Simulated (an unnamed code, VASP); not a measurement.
# SnSe2 in two plane-wave programs, part 2 of 2

Aim: how closely do two programs agree when they are given the same cell, functional and k mesh? The cell is taken from a series of runs on this material, whose earlier steps may have relaxed, scaled, displaced or heated it; both programs get it as it stands.

VASP 6.6.1 and the unnamed code.

So far: The starting structure; the unnamed code: zone-centre phonons, PBE.

### 3. VASP: zone-centre phonons, PBE

Level of this step: PBE; plane waves and PAW (Sn_d, Se) (VASP).

The same cell, functional, mesh and smearing now go to VASP, with its own data sets.

Lines of VASP's logs that name or quote its potential files are left out.

Contents of INCAR:

```
SYSTEM = SnSe2
PREC = Accurate
ENCUT = 500
EDIFF = 1E-08
NELM = 120
ISMEAR = 0
SIGMA = 0.1
LREAL = .FALSE.
ALGO = Normal
GGA = PE
NBANDS = 19
LORBIT = 11
LWAVE = .FALSE.
LCHARG = .FALSE.
ISIF = 2
LDIPOL = .TRUE.
IDIPOL = 3
DIPOL = 0.5 0.5 0.328
LVHAR = .TRUE.
IBRION = 8
LASPH = .TRUE.
GGA_COMPAT = .FALSE.
NELMDL = -8
KPAR = 2
```

Contents of POSCAR:

```
SnSe2
1.0
    3.7941949000      0.0000000000      0.0000000000
   -1.8970974500      3.2858691703      0.0000000000
    0.0000000000      0.0000000000     30.4600000000
Sn Se
1 2
Direct
    0.3333333333      0.6666666667      0.3282994091
    0.6666666667      0.3333333333      0.3849452770
    0.6666666667      0.3333333333      0.2716535412
```

Contents of KPOINTS:

```
Automatic mesh
0
Gamma
12 12 1
0 0 0
```

Potentials, in the order of the species: Sn_d and Se (PBE family, release 64).

Run with:

```console
$ mpirun -np 2 vasp_std
```

Numbers of over 12 decimals in the logs are rounded to 6 here.

The log of the run:

```text
[banner, memory and clock lines left out]
running    2 mpi-ranks, on    1 nodes
 distrk:  each k-point on    1 cores,    2 groups
 distr:  one band on    1 cores,    1 groups

 POSCAR found type information on POSCAR SnSe
 POSCAR found :  2 types and       3 ions
 LDA part: xc-table for (Slater+PW92), standard interpolation
 POSCAR, INCAR and KPOINTS ok, starting setup
 FFT: planning ... GRIDC
 FFT: planning ... GRID_SOFT
 FFT: planning ... GRID
 WAVECAR not read
 entering main loop
       N       E                     dE             d eps       ncg     rms          rms(c)
DAV:   1     0.172380178018E+03    0.17238E+03   -0.10128E+04   874   0.985E+02
DAV:   2     0.936313241537E+01   -0.16302E+03   -0.15990E+03   989   0.215E+02
DAV:   3    -0.108829617419E+02   -0.20246E+02   -0.20119E+02   912   0.854E+01
DAV:   4    -0.114354348858E+02   -0.55247E+00   -0.55143E+00   968   0.175E+01
DAV:   5    -0.114477563244E+02   -0.12321E-01   -0.12320E-01  1052   0.273E+00
DAV:   6    -0.114479281635E+02   -0.17184E-03   -0.17184E-03   975   0.265E-01
DAV:   7    -0.114479319975E+02   -0.38340E-05   -0.38343E-05  1069   0.405E-02
DAV:   8    -0.114479320663E+02   -0.68751E-07   -0.68422E-07  1039   0.477E-03    0.455E+00
DAV:   9    -0.111004769970E+02    0.34746E+00   -0.83077E-01  1025   0.848E+00    0.293E+00
DAV:  10    -0.110791309221E+02    0.21346E-01   -0.23682E-01   827   0.282E+00    0.620E-01
DAV:  11    -0.110766831566E+02    0.24478E-02   -0.23638E-02   880   0.139E+00    0.304E-01
DAV:  12    -0.110770564060E+02   -0.37325E-03   -0.23758E-03   769   0.332E-01    0.764E-02
DAV:  13    -0.110770916019E+02   -0.35196E-04   -0.15937E-04  1034   0.985E-02    0.384E-02
DAV:  14    -0.110771492902E+02   -0.57688E-04   -0.72764E-05   740   0.480E-02    0.106E-02
[...]
DAV:  21    -0.110772125709E+02   -0.82867E-06   -0.90725E-09   812   0.706E-04    0.379E-04
DAV:  22    -0.110772136737E+02   -0.11028E-05   -0.11410E-08   736   0.620E-04    0.349E-04
DAV:  23    -0.110772144278E+02   -0.75408E-06   -0.10374E-08   747   0.464E-04    0.243E-04
DAV:  24    -0.110772146440E+02   -0.21623E-06   -0.13046E-09   769   0.174E-04    0.135E-04
DAV:  25    -0.110772148315E+02   -0.18746E-06    0.57604E-10   675   0.113E-04    0.414E-05
DAV:  26    -0.110772149140E+02   -0.82483E-07    0.12705E-09   737   0.747E-05    0.382E-05
DAV:  27    -0.110772149565E+02   -0.42584E-07    0.14365E-09   659   0.542E-05    0.407E-05
DAV:  28    -0.110772149646E+02   -0.80381E-08    0.17760E-09   656   0.286E-05
   1 F= -.11077215E+02 E0= -.11075485E+02  d E =-.346013E-02
 Linear response reoptimize wavefunctions to high precision
DAV:   1    -0.110772149673E+02   -0.26726E-08    0.18142E-09   705   0.190E-05
DAV:   2    -0.110772149672E+02    0.56389E-10    0.18342E-09   504   0.833E-06
DAV:   3    -0.110772149673E+02   -0.50932E-10    0.18254E-09   460   0.486E-06
 Linear response DOF=           4
 Linear response progress:
  Degree of freedom:   1/  4
       N       E                     dE             d eps       ncg     rms          rms(c)
RMM:   1    -0.207972310669E+00   -0.20797E+00    0.76381E-01  3309   0.135E+01
RMM:   2    -0.213111058145E+00   -0.51387E-02   -0.14800E-02  4963   0.932E-01    0.703E-02
RMM:   3    -0.212983226818E+00    0.12783E-03   -0.13932E-03  5292   0.249E-01    0.365E-02
RMM:   4    -0.212708997564E+00    0.27423E-03   -0.12600E-04  5524   0.850E-02    0.192E-02
RMM:   5    -0.212553518890E+00    0.15548E-03   -0.23384E-05  5315   0.346E-02    0.447E-03
RMM:   6    -0.212543568170E+00    0.99507E-05   -0.30922E-06  5904   0.138E-02    0.219E-03
RMM:   7    -0.212551775531E+00   -0.82074E-05   -0.56748E-07  5865   0.567E-03    0.299E-04
RMM:   8    -0.212551469608E+00    0.30592E-06    0.23704E-07  6143   0.235E-03    0.171E-04
RMM:   9    -0.212552754524E+00   -0.12849E-05    0.24771E-07  5899   0.105E-03    0.197E-05
RMM:  10    -0.212552902199E+00   -0.14767E-06    0.10449E-07  6269   0.460E-04    0.109E-05
RMM:  11    -0.212552924196E+00   -0.21997E-07    0.10786E-07  6208   0.212E-04    0.948E-06
RMM:  12    -0.212552933749E+00   -0.95523E-08    0.44128E-08  6140   0.103E-04    0.185E-06
 first order change of Fermi-energy  -0.13852E-04
 force on displaced ion       1 direction 1 :  -4.256  -0.000   0.000
 Linear response progress:
  Degree of freedom:   2/  4
       N       E                     dE             d eps       ncg     rms          rms(c)
RMM:   1    -0.263810607408E+00   -0.26381E+00    0.12406E+00   982   0.138E+01
RMM:   2    -0.267998073237E+00   -0.41875E-02   -0.35602E-02  1398   0.130E+00    0.528E-01
RMM:   3    -0.244703006529E+00    0.23295E-01   -0.61108E-02  1475   0.807E-01    0.459E-01
RMM:   4    -0.231664682654E+00    0.13038E-01   -0.70463E-03  1425   0.345E-01    0.117E-01
RMM:   5    -0.230242145155E+00    0.14225E-02   -0.28459E-03  1404   0.218E-01    0.529E-02
RMM:   6    -0.230278442106E+00   -0.36297E-04   -0.21421E-04  1512   0.616E-02    0.378E-02
RMM:   7    -0.230117087166E+00    0.16135E-03   -0.11597E-04  1381   0.472E-02    0.928E-03
RMM:   8    -0.230123244739E+00   -0.61576E-05   -0.21661E-05  1499   0.160E-02    0.402E-03
RMM:   9    -0.230170833885E+00   -0.47589E-04   -0.10377E-05  1333   0.978E-03    0.172E-03
RMM:  10    -0.230187961687E+00   -0.17128E-04   -0.58324E-06  1431   0.465E-03    0.123E-03
RMM:  11    -0.230206717022E+00   -0.18755E-04   -0.34456E-06  1386   0.387E-03    0.520E-04
RMM:  12    -0.230208782104E+00   -0.20651E-05   -0.26791E-06  1481   0.165E-03    0.375E-04
RMM:  13    -0.230211752094E+00   -0.29700E-05   -0.10693E-06  1445   0.156E-03    0.157E-04
RMM:  14    -0.230210995694E+00    0.75640E-06   -0.85337E-07  1511   0.638E-04    0.107E-04
RMM:  15    -0.230209528042E+00    0.14677E-05   -0.31330E-07  1458   0.561E-04    0.939E-05
RMM:  16    -0.230207682120E+00    0.18459E-05   -0.10837E-07  1486   0.228E-04    0.364E-05
RMM:  17    -0.230207154705E+00    0.52741E-06   -0.88670E-08  1509   0.112E-04    0.224E-05
RMM:  18    -0.230206769663E+00    0.38504E-06   -0.78685E-09  1407   0.667E-05    0.598E-06
RMM:  19    -0.230206748694E+00    0.20969E-07   -0.40618E-09  1537   0.195E-05    0.398E-06
RMM:  20    -0.230206709442E+00    0.39253E-07   -0.10005E-08  1290   0.240E-05    0.158E-06
RMM:  21    -0.230206714665E+00   -0.52233E-08    0.35576E-11  1424   0.665E-06    0.150E-06
 first order change of Fermi-energy   0.38844E+00
 force on displaced ion       1 direction 3 :   0.000  -0.000  -7.705
 Linear response progress:
  Degree of freedom:   3/  4
       N       E                     dE             d eps       ncg     rms          rms(c)
RMM:   1    -0.782094695391E-01   -0.78209E-01    0.59301E-02  6455   0.134E+00
RMM:   2    -0.781230746591E-01    0.86395E-04   -0.24016E-03  4747   0.272E-01    0.949E-02
RMM:   3    -0.783692101502E-01   -0.24614E-03   -0.19435E-04  5330   0.818E-02    0.496E-02
RMM:   4    -0.787422108571E-01   -0.37300E-03   -0.73974E-05  5394   0.491E-02    0.760E-03
RMM:   5    -0.787670731919E-01   -0.24862E-04   -0.60192E-06  5713   0.159E-02    0.320E-03
RMM:   6    -0.787650148024E-01    0.20584E-05   -0.48790E-07  5812   0.377E-03    0.145E-03
RMM:   7    -0.787713612958E-01   -0.63465E-05    0.66670E-09  5650   0.139E-03    0.362E-04
RMM:   8    -0.787736900154E-01   -0.23287E-05    0.10282E-07  5959   0.500E-04    0.959E-05
RMM:   9    -0.787735722461E-01    0.11777E-06    0.18885E-07  6013   0.176E-04    0.251E-05
RMM:  10    -0.787735313119E-01    0.40934E-07   -0.37881E-09  6183   0.594E-05    0.116E-05
RMM:  11    -0.787736053986E-01   -0.74087E-07   -0.27767E-08  6046   0.226E-05    0.454E-06
RMM:  12    -0.787736348720E-01   -0.29473E-07    0.43327E-09  5864   0.105E-05    0.179E-06
RMM:  13    -0.787736351178E-01   -0.24581E-09    0.59372E-09  5253   0.296E-06    0.700E-07
 first order change of Fermi-energy  -0.20049E-04
 force on displaced ion       2 direction 1 :   0.006   0.000  -0.001
 Linear response progress:
  Degree of freedom:   4/  4
       N       E                     dE             d eps       ncg     rms          rms(c)
RMM:   1    -0.132145097102E+00   -0.13215E+00    0.12443E-02  1715   0.171E+00
RMM:   2    -0.110695138083E+00    0.21450E-01   -0.12146E-02  1442   0.555E-01    0.195E-01
RMM:   3    -0.108697964353E+00    0.19972E-02   -0.70167E-03  1350   0.291E-01    0.154E-01
[... 3 lines left out ...]
RMM:   7    -0.107640029208E+00   -0.10512E-03   -0.49798E-06  1348   0.911E-03    0.225E-03
RMM:   8    -0.107688272314E+00   -0.48243E-04   -0.14955E-06  1378   0.428E-03    0.106E-03
RMM:   9    -0.107726659304E+00   -0.38387E-04   -0.14646E-06  1382   0.291E-03    0.586E-04
RMM:  10    -0.107751049963E+00   -0.24391E-04   -0.12457E-06  1329   0.233E-03    0.356E-04
RMM:  11    -0.107754791377E+00   -0.37414E-05   -0.16876E-07  1511   0.882E-04    0.185E-04
RMM:  12    -0.107757706752E+00   -0.29154E-05   -0.80552E-07  1350   0.108E-03    0.958E-05
RMM:  13    -0.107756575329E+00    0.11314E-05    0.49301E-08  1481   0.339E-04    0.626E-05
RMM:  14    -0.107755374309E+00    0.12010E-05    0.80542E-09  1463   0.374E-04    0.274E-05
RMM:  15    -0.107754674744E+00    0.69956E-06    0.82147E-07  1439   0.127E-04    0.181E-05
RMM:  16    -0.107753787529E+00    0.88722E-06   -0.65582E-08  1392   0.920E-05    0.968E-06
RMM:  17    -0.107753470721E+00    0.31681E-06    0.48323E-08  1427   0.475E-05    0.420E-06
RMM:  18    -0.107753329186E+00    0.14153E-06    0.36318E-08  1445   0.262E-05    0.256E-06
RMM:  19    -0.107753351067E+00   -0.21880E-07    0.24739E-08  1401   0.145E-05    0.168E-06
RMM:  20    -0.107753405753E+00   -0.54687E-07    0.11607E-08  1481   0.777E-06    0.988E-07
RMM:  21    -0.107753479385E+00   -0.73632E-07    0.26063E-09  1414   0.575E-06    0.678E-07
RMM:  22    -0.107753535074E+00   -0.55689E-07    0.47222E-09  1274   0.340E-06    0.378E-07
RMM:  23    -0.107753567370E+00   -0.32296E-07    0.24360E-09  1144   0.241E-06    0.208E-07
RMM:  24    -0.107753569850E+00   -0.24799E-08    0.58372E-10   684   0.102E-06    0.905E-08
 first order change of Fermi-energy   0.42910E+00
 force on displaced ion       2 direction 3 :   0.000  -0.000 -10.280
 Linear response finished
```

Parts of OUTCAR (step 3):

```text
ion  position               nearest neighbor table
   1  0.333  0.667  0.328-   3 2.79   2 2.79   3 2.79   2 2.79   3 2.79   2 2.79
   2  0.667  0.333  0.385-   1 2.79   1 2.79   1 2.79
   3  0.667  0.333  0.272-   1 2.79   1 2.79   1 2.79

  LATTYP: Found a hexagonal cell.
 ALAT       =     3.7941949000
 C/A-ratio  =     8.0280535931

 Subroutine GETGRP returns: Found 12 space group operations
 (whereof  6 operations were pure point group operations)

The static configuration has the point symmetry C_3v.
 The point group associated with its full space group is D_3h.

 Found     19 irreducible k-points:

   k-points           NKPTS =     19   k-points in BZ     NKDIM =     19   number of bands    NBANDS=     19

   dimension x,y,z NGX =    28 NGY =   28 NGZ =  224
   dimension x,y,z NGXF=    56 NGYF=   56 NGZF=  448

   ENCUT  =  500.0 eV  36.75 Ry    6.06 a.u.   6.92  6.92 55.54*2*pi/ulx,y,z

   NELECT =      26.0000    total number of electrons

 k-points in reciprocal lattice and weights: Automatic mesh
   0.00000000  0.00000000  0.00000000       0.007
   0.08333333 -0.00000000  0.00000000       0.042
   0.16666667  0.00000000  0.00000000       0.042
   0.25000000  0.00000000  0.00000000       0.042
   0.33333333  0.00000000  0.00000000       0.042
   0.41666667  0.00000000  0.00000000       0.042
   0.50000000  0.00000000  0.00000000       0.021
   0.08333333  0.08333333  0.00000000       0.042
   0.16666667  0.08333333  0.00000000       0.083
[...]
0.33333333  0.25000000  0.00000000       0.083
   0.33333333  0.33333333  0.00000000       0.014

 dipolmoment           0.000000      0.000000      0.000000 electrons x Angstroem

 average (electrostatic) potential at core
       1-110.9285       2 -61.4007       3 -61.4007

  Total        0.0219291      0.0219291      0.0404548      0.0000000      0.0000000      0.0000000
  in kB        0.0925191      0.0925191      0.1706792      0.0000000      0.0000000      0.0000000
  external PRESSURE =       0.1185725 kB  Pullay stress =       0.0000000 kB

  energy-cutoff  :      500.00
  volume of cell :      379.75
      direct lattice vectors                 reciprocal lattice vectors
     3.794194900  0.000000000  0.000000000     0.263560525  0.152166740  0.000000000
    -1.897097450  3.285869170  0.000000000     0.000000000  0.304333480  0.000000000
     0.000000000  0.000000000 30.460000000     0.000000000  0.000000000  0.032829941

 POSITION                                       TOTAL-FORCE (eV/Angst)
 -----------------------------------------------------------------------------------
     -0.00000      2.19058     10.00000        -0.000000      0.000000      0.000000
      1.89710      1.09529     11.72543         0.000000     -0.000000      0.015463
      1.89710      1.09529      8.27457         0.000000     -0.000000     -0.015463
 -----------------------------------------------------------------------------------
    total drift:                                0.000000     -0.000000      0.000092

 Eigenvectors and eigenvalues of the dynamical matrix
 ----------------------------------------------------

   1 f  =    6.748868 THz    42.404390 2PiTHz  225.118017 cm-1    27.911064 meV
             X         Y         Z           dx          dy          dz
     -0.000000  2.190579 10.000000     0.000000   -0.000000   -0.611321
      1.897097  1.095290 11.725433    -0.000000    0.000000    0.559592
      1.897097  1.095290  8.274567    -0.000000    0.000000    0.559592

   2 f  =    5.983573 THz    37.595899 2PiTHz  199.590517 cm-1    24.746059 meV
             X         Y         Z           dx          dy          dz
     -0.000000  2.190579 10.000000     0.000000   -0.000000   -0.000000
      1.897097  1.095290 11.725433    -0.000000    0.000000    0.707107
      1.897097  1.095290  8.274567    -0.000000    0.000000   -0.707107

   3 f  =    3.914355 THz    24.594617 2PiTHz  130.568826 cm-1    16.188464 meV
             X         Y         Z           dx          dy          dz
     -0.000000  2.190579 10.000000    -0.756221    0.000017   -0.000000
      1.897097  1.095290 11.725433     0.462671   -0.000010   -0.000000
      1.897097  1.095290  8.274567     0.462671   -0.000010   -0.000000

   4 f  =    3.914355 THz    24.594617 2PiTHz  130.568826 cm-1    16.188464 meV
             X         Y         Z           dx          dy          dz
     -0.000000  2.190579 10.000000    -0.000017   -0.756221    0.000000
      1.897097  1.095290 11.725433     0.000010    0.462671   -0.000000
      1.897097  1.095290  8.274567     0.000010    0.462671    0.000000

   5 f/i=    0.003954 THz     0.024847 2PiTHz    0.131907 cm-1     0.016354 meV
             X         Y         Z           dx          dy          dz
     -0.000000  2.190579 10.000000    -0.090248   -0.648062   -0.000000
      1.897097  1.095290 11.725433    -0.073754   -0.529618   -0.000000
      1.897097  1.095290  8.274567    -0.073754   -0.529618   -0.000000

   6 f/i=    0.003954 THz     0.024847 2PiTHz    0.131907 cm-1     0.016354 meV
             X         Y         Z           dx          dy          dz
     -0.000000  2.190579 10.000000    -0.648062    0.090248    0.000000
      1.897097  1.095290 11.725433    -0.529618    0.073754    0.000000
      1.897097  1.095290  8.274567    -0.529618    0.073754    0.000000

   7 f/i=    1.359494 THz     8.541950 2PiTHz   45.347826 cm-1     5.622411 meV
             X         Y         Z           dx          dy          dz
     -0.000000  2.190579 10.000000     0.000000   -0.000000    0.791383
      1.897097  1.095290 11.725433     0.000000   -0.000000    0.432269
      1.897097  1.095290  8.274567     0.000000   -0.000000    0.432269

   8 f/i=    2.568485 THz    16.138266 2PiTHz   85.675431 cm-1    10.622395 meV
             X         Y         Z           dx          dy          dz
     -0.000000  2.190579 10.000000    -0.000000   -0.000000    0.000000
      1.897097  1.095290 11.725433    -0.000017    0.707107    0.000000
      1.897097  1.095290  8.274567     0.000017   -0.707107    0.000000

   9 f/i=    2.568485 THz    16.138266 2PiTHz   85.675431 cm-1    10.622395 meV
             X         Y         Z           dx          dy          dz
     -0.000000  2.190579 10.000000    -0.000000    0.000000   -0.000000
      1.897097  1.095290 11.725433     0.707107    0.000017    0.000000
      1.897097  1.095290  8.274567    -0.707107   -0.000017   -0.000000

 ELASTIC MODULI CONTR FROM IONIC RELAXATION (kBar)
 Direction    XX          YY          ZZ          XY          YZ          ZX
 --------------------------------------------------------------------------------
 XX         -31.1636    -28.1770   -110.7011      0.0000      0.0000      0.0000
 YY         -28.1770    -31.1636   -110.7011     -0.0000     -0.0000      0.0000
 ZZ        -110.7011   -110.7011   -413.0306      0.0000     -0.0000      0.0000
 XY           0.0000     -0.0000      0.0000     -1.4933      0.0000     -0.0000
 YZ           0.0000     -0.0000     -0.0000      0.0000     -0.0000      0.0000
 ZX           0.0000      0.0000      0.0000     -0.0000      0.0000      0.0000
 --------------------------------------------------------------------------------

 vacuum level on the upper side and lower side of the slab         2.086         2.086
```

The gap is read on the k-mesh alone, so it is an upper bound where the band edges lie off the mesh. Energies printed during the response cycles are not total energies of the cell. The gap is under twice the smearing width, so the edge states are partly filled and the run can't tell a small gap from a semimetal.

### 4. Comparison

Known differences besides the potentials themselves: the unnamed code cuts the interaction across the vacuum, VASP repeats the sheet with a dipole correction (LDIPOL); VASP's run holds the zone centre alone; the data sets hold 46 valence electrons in the unnamed code (on its PAW soft_1 files) and 26 in VASP; the cutoff is 420 eV in the unnamed code and 500 eV in VASP. Total energies have different zeros and are not compared.

Compared:

| quantity | unnamed code | VASP | difference |
| --- | --- | --- | --- |
| frequency 3 of the sorted lists (cm⁻¹) | 0.0 | -45.3 | +45.3 |

That frequency is where the two lists differ most. Here are all the zone-centre modes by rising frequency (cm⁻¹; imaginary ones negative). Three are rigid translations and should lie at zero:

| program | modes |
| --- | --- |
| unnamed code | -85.3, -85.3, 0.0, 0.0, 0.0, 130.2, 130.2, 199.1, 229.7 |
| VASP | -85.7, -85.7, -45.3, -0.1, -0.1, 130.6, 130.6, 199.6, 225.1 |

Not compared: the zone-centre modes one by one (VASP has an acoustic mode far from zero). Where the cell holds vacuum, a pressure given here is an average over it and none of the material.

### 5. What came out

```yaml
difference_in_frequency_3_of_the_sorted_lists_zone_centre_phonons_pbe: 45 cm⁻¹
```

The difference in frequency 3 of the sorted lists is 45 cm⁻¹ (zone-centre phonons, PBE). The data sets hold unlike numbers of valence electrons (46 in the unnamed code and 26 in VASP), so part of the differences may come from the potentials. What causes the difference of the zone-centre phonons, PBE pair stays open here. How closely two codes agree says nothing of how well the functional describes the real material.

### A fault in the set-up: the dipole correction in a response run

The input of VASP's phonon run in step 3 combines linear response (IBRION = 8) with the dipole correction (LDIPOL). VASP doesn't warn of that, but in this version the combination can spoil the modes that move atoms along the normal. The modes show it: a free slab can be moved in any direction at no cost, so three of them must be zero, yet only two lie within 10 cm⁻¹ of zero.

The rerun leaves the dipole correction out. Changes to INCAR:

```diff
-LDIPOL = .TRUE.
-IDIPOL = 3
-DIPOL = 0.5 0.5 0.328
-LVHAR = .TRUE.
-KPAR = 2
+KPAR = 4
```

KPAR shares the k points among the ranks. The runs side by side:

| run | LDIPOL |
| --- | --- |
| first run | on |
| rerun | off |
| finite displacements | on |

The modes in cm⁻¹, with imaginary ones negative and each column sorted, so that a row need not be the same vibration throughout:

| no. | first run | rerun | finite displacements | unnamed code, unchanged |
| --- | --- | --- | --- | --- |
| 1 | -85.7 | -85.7 | -85.7 | -85.3 |
| 2 | -85.7 | -85.7 | -85.7 | -85.3 |
| 3 | -45.3 | -0.1 | -0.1 | 0.0 |
| 4 | -0.1 | -0.1 | -0.1 | 0.0 |
| 5 | -0.1 | 0.0 | 0.0 | 0.0 |
| 6 | 130.6 | 130.6 | 130.6 | 130.2 |
| 7 | 130.6 | 130.6 | 130.6 | 130.2 |
| 8 | 199.6 | 199.4 | 199.5 | 199.1 |
| 9 | 225.1 | 230.1 | 230.4 | 229.7 |

Finite displacements (IBRION = 6) are an independent check, and do work with the dipole correction. Row by row, the rerun and that check differ by at most 0.3 cm⁻¹. The first run was on 2 MPI ranks of Intel Xeon 6975P-C (Granite Rapids), shared host. The new runs used another build of VASP 6.6.1, on 4 MPI ranks of AMD EPYC (Zen 3) in a virtual machine, shared host.

Row by row, the first run and the rerun differ most at no. 3 (-45.3 against -0.1 cm⁻¹) and no. 9 (225.1 against 230.1 cm⁻¹). Row by row, the rerun and the unnamed code differ by at most 0.5 cm⁻¹. The new values replace the first ones. The other numbers above are still those of the first settings.

[Lines on the potential files, build, host, timing and source positions are cut from VASP's logs without a mark.]

[Logs are printed without paths, hosts, clocks, repeated set-up lines and the standing remarks that a program may print on its own settings, such as how far it seeks lower states.]

[Hosts, paths, dates, database ids (printed as entryN), source tags and the programs' standing remarks are cut or masked in the printed files.]

[VASP runs that did not converge can be left out without a line of their own.]
